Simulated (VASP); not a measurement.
# Te (Pmmn) in VASP: relaxation of cell and atoms with PBE

Aim: the relaxation of cell and atoms of Te with PBE.

Program: VASP 6.6.1. These are calculated values, not measurements. Logs are shortened: lines on timing, memory, paths and dates and some standing lists are left out, and cuts for length are marked.

### 1 The cell of the first run

It takes space group Pmmn (No. 59, orthorhombic). Conventional cell: a = 5.020 Å, b = 6.619 Å, c = 3.948 Å, α = 90.00°, β = 90.00°, γ = 90.00°. Te (site symmetry m) has 3 Te at 2.66 to 2.79 Å within 3.5 Å.

The cell was generated, and may not be a known phase.

### 2 Relaxation of cell and atoms, PBE

Contents of INCAR:

```
SYSTEM = Te
  PREC = Accurate
  ENCUT = 600
  EDIFF = 1E-6
  ISMEAR = 0
  SIGMA = 0.1
  LREAL = .FALSE.
  LASPH = .TRUE.
  NELM = 60
  ALGO = Normal
  ISIF = 3
  LWAVE = .FALSE.
  LCHARG = .FALSE.
  GGA = PE
  IBRION = 2
  NSW = 90
  EDIFFG = -0.04
```

Contents of KPOINTS:

```
Automatic mesh
0
G
  4 4 4
  0 0 0
```

Contents of POSCAR:

```
Te
1.0
    5.0197709700      0.0000000000      0.0000000000
    0.0000000000      6.6187621400      0.0000000000
    0.0000000000      0.0000000000      3.9475309000
Te
4
Direct
    0.0000000000      0.2894311200      0.4093574600
    0.0000000000      0.7105688800      0.4093574600
    0.5000000000      0.2105688800      0.5906425400
    0.5000000000      0.7894311200      0.5906425400
```

Potentials or basis: VASP PAW PBE potentials, release 64 (Te).

Run with:

```sh
$ cat potpaw_PBE.64/Te/POTCAR > POTCAR
$ mpirun -np 1 vasp_std > vasp.out
```

OUTCAR:

```text
SYSTEM = Te
   PREC = Accurate
   ENCUT = 600
   EDIFF = 1E-6
   ISMEAR = 0
   LREAL = .FALSE.
   LASPH = .TRUE.
   NELM = 60
   ISIF = 3
   GGA = PE
   IBRION = 2
   NSW = 90
   EDIFFG = -0.04

 ion  position               nearest neighbor table
   1  0.000  0.289  0.409-   3 2.66   3 2.66   2 2.79
   2  0.000  0.711  0.409-   4 2.66   4 2.66   1 2.79
   3  0.500  0.211  0.591-   1 2.66   1 2.66   4 2.79
   4  0.500  0.789  0.591-   2 2.66   2 2.66   3 2.79

  LATTYP: Found a simple orthorhombic cell.
 ALAT       =     3.9475309000
 B/A-ratio  =     1.2716229707
 C/A-ratio  =     1.6766840609

  Lattice vectors:

 A1 = (   0.0000000000,   0.0000000000,   3.9475309000)
 A2 = (   5.0197709700,   0.0000000000,   0.0000000000)
 A3 = (   0.0000000000,   6.6187621400,   0.0000000000)

Analysis of symmetry for initial positions (statically):
=====================================================================
 Subroutine PRICEL returns:
 Original cell was already a primitive cell.

 Routine SETGRP: Setting up the symmetry group for a
 simple orthorhombic supercell.

 Subroutine GETGRP returns: Found  8 space group operations
 (whereof  4 operations were pure point group operations)
 out of a pool of  8 trial point group operations.

The static configuration has the point symmetry C_2v.
 The point group associated with its full space group is D_2h.

Analysis of symmetry for dynamics (positions and initial velocities):
=====================================================================
 Subroutine PRICEL returns:
 Original cell was already a primitive cell.

 Routine SETGRP: Setting up the symmetry group for a
 simple orthorhombic supercell.

 Subroutine GETGRP returns: Found  8 space group operations
 (whereof  4 operations were pure point group operations)
 out of a pool of  8 trial point group operations.

The dynamic configuration has the point symmetry C_2v.
 The point group associated with its full space group is D_2h.

 Subroutine INISYM returns: Found  8 space group operations
 (whereof  4 operations are pure point group operations),
 and found     1 'primitive' translations

----------------------------------------------------------------------------------------

                                     Primitive cell

  volume of cell :     131.1554

  direct lattice vectors                    reciprocal lattice vectors
     5.019770970  0.000000000  0.000000000     0.199212276  0.000000000  0.000000000
     0.000000000  6.618762140  0.000000000     0.000000000  0.151085653  0.000000000
     0.000000000  0.000000000  3.947530900     0.000000000  0.000000000  0.253322906

  length of vectors
     5.019770970  6.618762140  3.947530900     0.199212276  0.151085653  0.253322906

  position of ions in fractional coordinates (direct lattice)
     0.000000000  0.289431120  0.409357460
     0.000000000  0.710568880  0.409357460
     0.500000000  0.210568880  0.590642540
     0.500000000  0.789431120  0.590642540

  ion indices of the primitive-cell ions
   primitive index   ion index
                 1           1
                 2           2
                 3           3
                 4           4

----------------------------------------------------------------------------------------

 KPOINTS: Automatic mesh

Automatic generation of k-mesh.
 Grid dimensions read from file:
 generate k-points for:    4    4    4

 Generating k-lattice:

  Cartesian coordinates                     Fractional coordinates (reciprocal lattice)
     0.049803069  0.000000000  0.000000000     0.250000000  0.000000000  0.000000000
     0.000000000  0.037771413  0.000000000     0.000000000  0.250000000  0.000000000
     0.000000000  0.000000000  0.063330727     0.000000000  0.000000000  0.250000000

  Length of vectors
     0.049803069  0.037771413  0.063330727

  Shift w.r.t. Gamma in fractional coordinates (k-lattice)
     0.000000000  0.000000000  0.000000000

 Subroutine IBZKPT returns following result:
 ===========================================

 Found     27 irreducible k-points:

 Following reciprocal coordinates:
            Coordinates               Weight
  0.000000  0.000000  0.000000      1.000000
  0.250000  0.000000  0.000000      2.000000
  0.500000  0.000000  0.000000      1.000000
  0.000000  0.250000  0.000000      2.000000
  0.250000  0.250000  0.000000      4.000000
  0.500000  0.250000  0.000000      2.000000
[... 16 lines left out ...]
  0.250000  0.250000  0.500000      4.000000
  0.500000  0.250000  0.500000      2.000000
 [... further k-points ...]
   k-points           NKPTS =     27   k-points in BZ     NKDIM =     27   number of bands    NBANDS=     16
   number of dos      NEDOS =    301   number of ions     NIONS =      4
   total plane-waves  NPLWV =  69120
   dimension x,y,z NGX =    40 NGY =   54 NGZ =   32
   dimension x,y,z NGXF=    80 NGYF=  108 NGZF=   64
   ions per type =               4
   NGX,Y,Z   is equivalent  to a cutoff of  13.25, 13.56, 13.48 a.u.
   NGXF,Y,Z  is equivalent  to a cutoff of  26.49, 27.13, 26.95 a.u.
 SYSTEM =  Te
   PREC   = accura    normal or accurate (medium, high low for compatibility)
   ISTART =      0    job   : 0-new  1-cont  2-samecut
   ICHARG =      2    charge: 1-file 2-atom 10-const
   ISPIN  =      1    spin polarized calculation?
   LNONCOLLINEAR =      F non collinear calculations
   LSORBIT =      F    spin-orbit coupling
   LASPH  =      T    aspherical Exc in radial PAW
   ENCUT  =  600.0 eV  44.10 Ry    6.64 a.u.  10.03 13.22  7.88*2*pi/ulx,y,z
   NELM   =     60;   NELMIN=  2; NELMDL= -5     # of ELM steps
   EDIFF  = 0.1E-05   stopping-criterion for ELM
   LREAL  =      F    real-space projection
   EDIFFG = -.4E-01   stopping-criterion for IOM
   NSW    =     90    number of steps for IOM
   IBRION =      2    ionic relax: 0-MD 1-quasi-New 2-CG
   NFREE  =      1    steps in history (QN), initial steepest desc. (CG)
   ISIF   =      3    stress and relaxation
   ISYM   =      2    0-nonsym 1-usesym 2-fastsym
   POTIM  = 0.5000    time-step for ionic-motion
   TEBEG  =    0.0;   TEEND  =   0.0 temperature during run
   PSTRESS=    0.0 pullay stress
   NELECT =      24.0000    total number of electrons
   NUPDOWN=      -1.0000    fix difference up-down
   EMIN   =  10.00;   EMAX   =-10.00  energy-range for DOS
   EFERMI =   0.00;   METHOD = LEGACY
   ISMEAR =     0;   SIGMA  =   0.10  broadening in eV -4-tet -1-fermi 0-gaus
   EFERMI_NEDOS =   21; number of points for ismear=-14 and -15
   IALGO  =     38    algorithm
   IMIX   =      4    mixing-type and parameters
     AMIX     =   0.40;   BMIX     =  1.00
     AMIX_MAG =   1.60;   BMIX_MAG =  1.00
  volume/ion in A,a.u.               =      32.79       221.27
  Fermi-wavevector in a.u.,A,eV,Ry     =   0.929430  1.756367 11.753249  0.863839
  Thomas-Fermi vector in A             =   2.055711
   LORBIT       =      0    0 simple, 1 ext, 2 COOP (PROOUT), +10 PAW based schemes
   GGA     = PE    functional components
   LHFCALC =     F    Hartree Fock is set to
   AEXX    =    0.0000 exact exchange contribution
   IVDW    =     0    specifies the selected vdW correction
   LEPSILON=     F    determine dielectric tensor
   LRPA    =     F    only Hartree local field effects (RPA)
 conjugate gradient relaxation of ions
 non-spin polarized calculation
 Gauss-broadening in eV      SIGMA  =   0.10
  energy-cutoff  :      600.00
  volume of cell :      131.16
 maximum number of plane-waves:      4404
   NGX = 21   NGY = 27   NGZ = 15

--------------------------------------- Ionic step        1  -------------------------------------------

 number of electron      24.0000000 magnetization

 Free energy of the ion-electron system (eV)
  ---------------------------------------------------
  ext. energy  EPLUGINS =         0.00000000
  ---------------------------------------------------
  free energy    TOTEN  =        -9.83027471 eV

  energy without entropy =       -9.81127228  energy(sigma->0) =       -9.82077350

------------------------ aborting loop because EDIFF is reached ----------------------------------------

  FORCE on cell =-STRESS in cart. coord.  units (eV):
  Direction    XX          YY          ZZ          XY          YZ          ZX
  --------------------------------------------------------------------------------------
  -------------------------------------------------------------------------------------
  Total       20.1803406     10.5603757      4.6518650      0.0000000      0.0000000      0.0000000
  in kB      246.5203975    129.0041658     56.8265732      0.0000000      0.0000000      0.0000000
  external PRESSURE =     144.1170455 kB  Pullay stress =       0.0000000 kB
[... 95 lines left out ...]
  FREE ENERGIE OF THE ION-ELECTRON SYSTEM (eV)
  ---------------------------------------------------
  free  energy   TOTEN  =       -11.2406101896 eV

  energy  without entropy=      -11.2062563443  energy(sigma->0) =      -11.22343327

 E-fermi :   5.0746     XC(G=0):  -8.8109

 val. band max:        5.0713598459   @ k =   0.0000   0.2500   0.0000
 cond. band min:       5.0831320692   @ k =   0.2500   0.0000   0.2500
 fundamental gap:      0.0117722233
 Fermi energy:         5.0745970643

 k-point     1 :       0.0000    0.0000    0.0000
  band No.  band energies     occupation
      1      -8.0280      2.00000
      2      -5.8693      2.00000
      3      -5.7864      2.00000
      4      -3.4767      2.00000
      5      -0.5353      2.00000
      6      -0.4659      2.00000
[... 8 lines left out ...]
     15       8.2051      0.00000
     16       9.1205      0.00000
[... 420 lines left out ...]
  band No.  band energies     occupation
      1      -6.5143      2.00000
      2      -6.5143      2.00000
      3      -4.9621      2.00000
      4      -4.9621      2.00000
      5       1.1837      2.00000
      6       1.1837      2.00000
[... 8 lines left out ...]
     15       7.0768      0.00000
     16       7.0768      0.00000

 [... further k-points ...]

[... ionic steps 4 to 48 ...]

--------------------------------------- Ionic step       49  -------------------------------------------

 number of electron      23.9999995 magnetization

------------------------ aborting loop because EDIFF is reached ----------------------------------------

  FORCE on cell =-STRESS in cart. coord.  units (eV):
  Direction    XX          YY          ZZ          XY          YZ          ZX
  --------------------------------------------------------------------------------------
  -------------------------------------------------------------------------------------
  Total        0.8847348      0.8234376     -0.7459401      0.0000000      0.0000000      0.0000000
  in kB       10.8633830     10.1107338     -9.1591658      0.0000000      0.0000000      0.0000000
  external PRESSURE =       3.9383170 kB  Pullay stress =       0.0000000 kB
[... 61 lines left out ...]
  energy  without entropy=      -12.7522970891  energy(sigma->0) =      -12.75806876

--------------------------------------- Ionic step       51  -------------------------------------------

 number of electron      23.9999995 magnetization

 Free energy of the ion-electron system (eV)
  ---------------------------------------------------
  ext. energy  EPLUGINS =         0.00000000
  ---------------------------------------------------
  free energy    TOTEN  =       -12.76559829 eV

  energy without entropy =      -12.75406196  energy(sigma->0) =      -12.75983013

 E-fermi :   6.2358     XC(G=0):  -9.2633

 val. band max:        6.1881421367   @ k =   0.0000   0.2500   0.2500
 cond. band min:       6.3117277348   @ k =   0.5000   0.0000   0.5000
 fundamental gap:      0.1235855981
 Fermi energy:         6.2358279035

 k-point     1 :       0.0000    0.0000    0.0000
  band No.  band energies     occupation
      1      -7.1999      2.00000
      2      -5.3582      2.00000
      3      -5.2976      2.00000
      4      -3.3909      2.00000
      5       0.3491      2.00000
      6       0.3746      2.00000
[... 8 lines left out ...]
     15       9.3384      0.00000
     16       9.4219      0.00000
[... 420 lines left out ...]
  band No.  band energies     occupation
      1      -4.8504      2.00000
      2      -4.8504      2.00000
      3      -3.5663      2.00000
      4      -3.5663      2.00000
      5       1.5556      2.00000
      6       1.5556      2.00000
[... 8 lines left out ...]
     15       7.9767      0.00000
     16       7.9767      0.00000

 [... further k-points ...]

------------------------ aborting loop because EDIFF is reached ----------------------------------------

  FORCE on cell =-STRESS in cart. coord.  units (eV):
  Direction    XX          YY          ZZ          XY          YZ          ZX
  --------------------------------------------------------------------------------------
  -------------------------------------------------------------------------------------
  Total        0.0481423      0.0738631     -0.1367437      0.0000000      0.0000000      0.0000000
  in kB        0.5881486      0.9023765     -1.6705801      0.0000000      0.0000000      0.0000000
  external PRESSURE =      -0.0600183 kB  Pullay stress =       0.0000000 kB
[... 19 lines left out ...]
  FREE ENERGIE OF THE ION-ELECTRON SYSTEM (eV)
  ---------------------------------------------------
  free  energy   TOTEN  =       -12.7655982923 eV

  energy  without entropy=      -12.7540619578  energy(sigma->0) =      -12.75983013

 reached required accuracy - stopping structural energy minimisation
```

It took 15 min on 1 thread of AMD EPYC 9R45 (Zen 5), shared host; peak memory 0.26 GiB.

Results:

```
Free energy                  : -12.7656 eV
Energy gained by relaxing    : 733.8 meV/atom
Ionic steps                  : 51
Pressure after relaxing      : 0.0 GPa
Largest force after relaxing : 0.024 eV/Å
```

Forces in eV/Å, atoms in the order of the input:
```
Te   0.000 -0.017  0.017
Te   0.000  0.017  0.017
Te   0.000  0.017 -0.017
Te   0.000 -0.017 -0.017
```

Step by step:
| step | energy change (eV) | largest force (eV/Å) | pressure (GPa) | volume (Å³) |
| --- | --- | --- | --- | --- |
| 1 | 0.0000 | 1.9679 | 14.41 | 131.16 |
| 3 | -1.4103 | 0.2695 | -0.57 | 159.92 |
| 5 | -1.5070 | 0.2454 | -0.38 | 157.63 |
| 7 | -0.8306 | 1.0519 | 8.02 | 138.86 |
| 9 | -1.8984 | 1.0918 | 0.55 | 149.88 |
| 11 | -2.0198 | 0.9157 | -0.12 | 149.22 |
| 13 | -2.1893 | 0.2117 | -1.95 | 150.25 |
| 15 | -2.2404 | 0.1253 | -0.80 | 146.44 |
| 17 | -2.2473 | 0.1220 | -0.23 | 144.72 |
| 19 | -2.2518 | 0.0698 | 0.02 | 144.03 |
| 21 | -2.2538 | 0.0768 | 0.02 | 143.88 |
| 23 | -2.2746 | 0.2067 | -0.38 | 144.08 |
| 25 | -2.2920 | 0.3025 | -0.66 | 144.23 |
| 27 | -2.2945 | 0.3216 | -0.66 | 144.01 |
| 29 | -2.2976 | 0.4328 | -0.58 | 143.00 |
| 31 | -2.3280 | 0.4612 | -0.34 | 140.97 |
| 33 | -2.6642 | 0.5564 | 1.27 | 131.66 |
| 35 | -2.7634 | 0.5667 | 2.07 | 128.45 |
| 37 | -2.8209 | 0.5420 | 3.03 | 125.33 |
| 39 | -2.8268 | 0.5110 | 3.21 | 124.66 |
| 41 | -2.8368 | 0.4827 | 3.04 | 124.92 |
| 43 | -2.8970 | 0.3608 | 1.19 | 128.59 |
| 45 | -2.9144 | 0.2629 | -0.34 | 132.16 |
| 47 | -2.9238 | 0.2024 | -0.25 | 131.86 |
| 49 | -2.9257 | 0.1140 | 0.39 | 130.48 |
| 51 | -2.9353 | 0.0240 | -0.01 | 131.14 |

Final structure:
```cif
data_structure
_symmetry_space_group_name_H-M 'P 1'
_symmetry_Int_Tables_number 1
_cell_length_a 6.2906
_cell_length_b 6.3247
_cell_length_c 3.2962
_cell_angle_alpha 90.000
_cell_angle_beta 90.000
_cell_angle_gamma 90.000
_cell_volume 131.14
loop_
_atom_site_label
_atom_site_type_symbol
_atom_site_fract_x
_atom_site_fract_y
_atom_site_fract_z
_atom_site_occupancy
Te1 Te 0.00000 0.25035 0.49476 1
Te2 Te 0.00000 0.74965 0.49476 1
Te3 Te 0.50000 0.24965 0.50524 1
Te4 Te 0.50000 0.75035 0.50524 1
```

Levels at points of the mesh, in eV from the Fermi level:
```
           k point  band 10  band 11  band 12  band 13  band 14  band 15
(0.00, 0.00, 0.00)     1.60     1.73     2.20     2.24     2.35     3.10
(0.50, 0.00, 0.00)    -1.16     1.38     1.38     2.25     2.25     2.84
(0.00, 0.50, 0.00)    -1.15     1.37     1.37     2.36     2.36     2.86
(0.50, 0.50, 0.00)    -2.04    -2.04    -2.04     2.01     2.01     2.02
(0.00, 0.00, 0.50)    -3.09    -3.01    -2.27     2.35     2.37     2.71
(0.50, 0.00, 0.50)    -3.20    -1.51    -1.51     0.08     0.08     3.19
(0.00, 0.50, 0.50)    -3.17    -1.55    -1.55     0.08     0.08     3.14
(0.50, 0.50, 0.50)    -1.08    -1.06    -1.06    -0.64    -0.64    -0.64
```

Caveat: the k points lie up to 0.48 Å⁻¹ apart in the final cell; the highest band isn't always empty, so the run may have too few bands; a cell axis changed by over 15 % at a fixed basis, so the end point is rough; spin-orbit coupling is left out, which moves the levels of the heavy elements.

Checking the settings:

There is a warning in the output of the VASP run above:

```
Your highest band is occupied at some k-points! Unless you are
performing a calculation for an insulator or semiconductor, without
unoccupied bands, you have included TOO FEW BANDS!! Please increase
the parameter NBANDS in file INCAR to ensure that the highest band
is unoccupied at all k-points. It is always recommended to include
a few unoccupied bands to accelerate the convergence of
molecular-dynamics runs (even for insulators or semiconductors),
since the presence of unoccupied bands improves wavefunction
prediction and helps to suppress 'band-crossings'.
```

With 16 bands the highest one wasn't always empty. A run without an empty band can't tell whether further states should be occupied, and if they should, its results are off.

So the calculation was run again with this line in the INCAR, all else as before:

```
NBANDS = 23
```

The warning no longer appears.

|  | first run | second run |
| --- | --- | --- |
| energy per atom, σ → 0 (eV) | -3.1900 | -3.1901 |
| relaxed volume per atom (Å³) | 32.79 | 32.74 |
| relaxed length of the first cell vector (Å) | 6.291 | 6.299 |
| relaxed length of the second cell vector (Å) | 6.325 | 6.319 |
| relaxed length of the third cell vector (Å) | 3.296 | 3.290 |

Here the values hardly move, which could only be known by checking.

Both runs used VASP 6.6.1, the later one in a build with local bug fixes. The second took 25 min on one core of an Intel Xeon 6975P-C, on a shared host.
